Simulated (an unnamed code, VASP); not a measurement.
**Two plane-wave programs on P**

The input INCAR:

```
SYSTEM = P
PREC = Accurate
ENCUT = 600
EDIFF = 1E-6
ISMEAR = 0
SIGMA = 0.1
LREAL = .FALSE.
LASPH = .TRUE.
NELM = 80
ALGO = Normal
ISIF = 3
LWAVE = .FALSE.
LCHARG = .FALSE.
GGA = PE
IBRION = 2
NSW = 90
EDIFFG = -0.04
```

Contents of KPOINTS:

```
Automatic mesh
0
G
  6 6 2
  0 0 0
```

File POSCAR:

```
P
1.0
    2.9859515000      0.0000000000      0.0000000000
   -1.4929757500      2.5859098600      0.0000000000
    0.0000000000      0.0000000000     14.7861985100
P
6
Direct
    0.9921810300      0.6802400100      0.9164750000
    0.3197599900      0.3119410300      0.2498083300
    0.6880589700      0.0078189700      0.5831416600
    0.0078189700      0.6880589700      0.4168583400
    0.6802400100      0.9921810300      0.0835250000
    0.3119410300      0.3197599900      0.7501916700
```

Input for the unnamed code:

```yaml
crystal:
  lattice:
    - [2.9859515, 0.0, 0.0]
    - [-1.49297575, 2.58590986, 0.0]
    - [0.0, 0.0, 14.78619851]
  atoms:
    - { symbol: P, position: [0.99218103, 0.68024001, 0.916475] }
    - { symbol: P, position: [0.31975999, 0.31194103, 0.24980833] }
    - { symbol: P, position: [0.68805897, 0.00781897, 0.58314166] }
    - { symbol: P, position: [0.00781897, 0.68805897, 0.41685834] }
    - { symbol: P, position: [0.68024001, 0.99218103, 0.083525] }
    - { symbol: P, position: [0.31194103, 0.31975999, 0.75019167] }
basis:
  ecutwfc: 420
kpoints:
  mp_grid: { grid: [6, 6, 2] }
hamiltonian:
  xc: pbe
scf:
  occupations: { method: gaussian, width: 0.1 }
  lower_state_search: "off"
output:
  forces: true
  stress: true
  eigenvalues: true
relax:
  adjacent_minimum: "off"
  f_tol: 0.04
  max_steps: 70
  cell: { stress_tol: 0.4 }
```

Alike in both runs: task relaxation of cell and atoms; functional PBE; k mesh 6 × 6 × 2; occupations gaussian, width 0.1 eV; no spin polarisation.

|  | VASP | unnamed code |
| --- | --- | --- |
| version | VASP 6.6.1 | unnamed code |
| potentials or method | VASP PAW PBE potentials, release 64 (P), cutoff 600 eV | scalar-relativistic, plane waves, PAW |
| valence electrons in the cell | 30 | 30 |

VASP gave:

* gap on the k mesh at the Fermi level, each at its own relaxed structure (eV): none
* relaxed volume (Å³/atom): 14.26
* relaxed cell length with the largest relative difference (Å): 14.677

Question: Estimate the unnamed code's values.

Answer: gap on the k mesh at the Fermi level, each at its own relaxed structure (eV): none; relaxed volume (Å³/atom): 14.52; relaxed cell length with the largest relative difference (Å): 14.810.

A gap of «none» marks a metal or a gap that the smearing closes.

The k mesh is coarse, so the values compare programs but aren't converged. Noted on VASP's run: the volume moved by over 15 %; too few bands were computed for a metal, which may touch its energy and stress.

How long it took:

- unnamed code: 49 s of wall time on 1 thread of an Arm Neoverse V2, started by `dft run input.yaml --threads 1 --pin off --max-ram 2560MiB --backend cpu --events-out ev --progress --plain --runs-dir out`.

Each run was timed once on a shared host, so it is rough. The unnamed code's time covers its whole relaxation, of 16 steps. The unnamed code was a development build. These times show the scale of the cost.

A closer look at the VASP input:

The output of the VASP run above holds a warning:

```
Your highest band is occupied at some k-points! Unless you are
performing a calculation for an insulator or semiconductor, without
unoccupied bands, you have included TOO FEW BANDS!! Please increase
the parameter NBANDS in file INCAR to ensure that the highest band
is unoccupied at all k-points. It is always recommended to include
a few unoccupied bands to accelerate the convergence of
molecular-dynamics runs (even for insulators or semiconductors),
since the presence of unoccupied bands improves wavefunction
prediction and helps to suppress 'band-crossings'.
```

With 19 bands the highest one wasn't always empty. A run without an empty band can't tell whether further states should be occupied, and if they should, its results are off.

So the calculation was run again with this line in the INCAR, all else as before:

```
NBANDS = 27
```

The warning no longer appears.

|  | first run | second run |
| --- | --- | --- |
| energy per atom, σ → 0 (eV) | -4.9235 | -4.9492 |
| relaxed volume per atom (Å³) | 14.26 | 14.48 |
| relaxed length of the third cell vector (Å) | 14.677 | 14.811 |

With the change the energy per atom falls by 0.0257 eV and the relaxed volume per atom grows by 0.22 Å³ (1.5 %). A relaxation stops anywhere within its force threshold, so in a soft cell part of that change may come from there. As far as this setting goes, the second run's values are the better ones. But the second run ends far from its input cell, whose plane waves it kept, so it should be relaxed again from there. The other settings and the input cell are as before, and weren't tested.

Both runs used VASP 6.6.1, the later one in a build with local bug fixes that don't change this comparison.
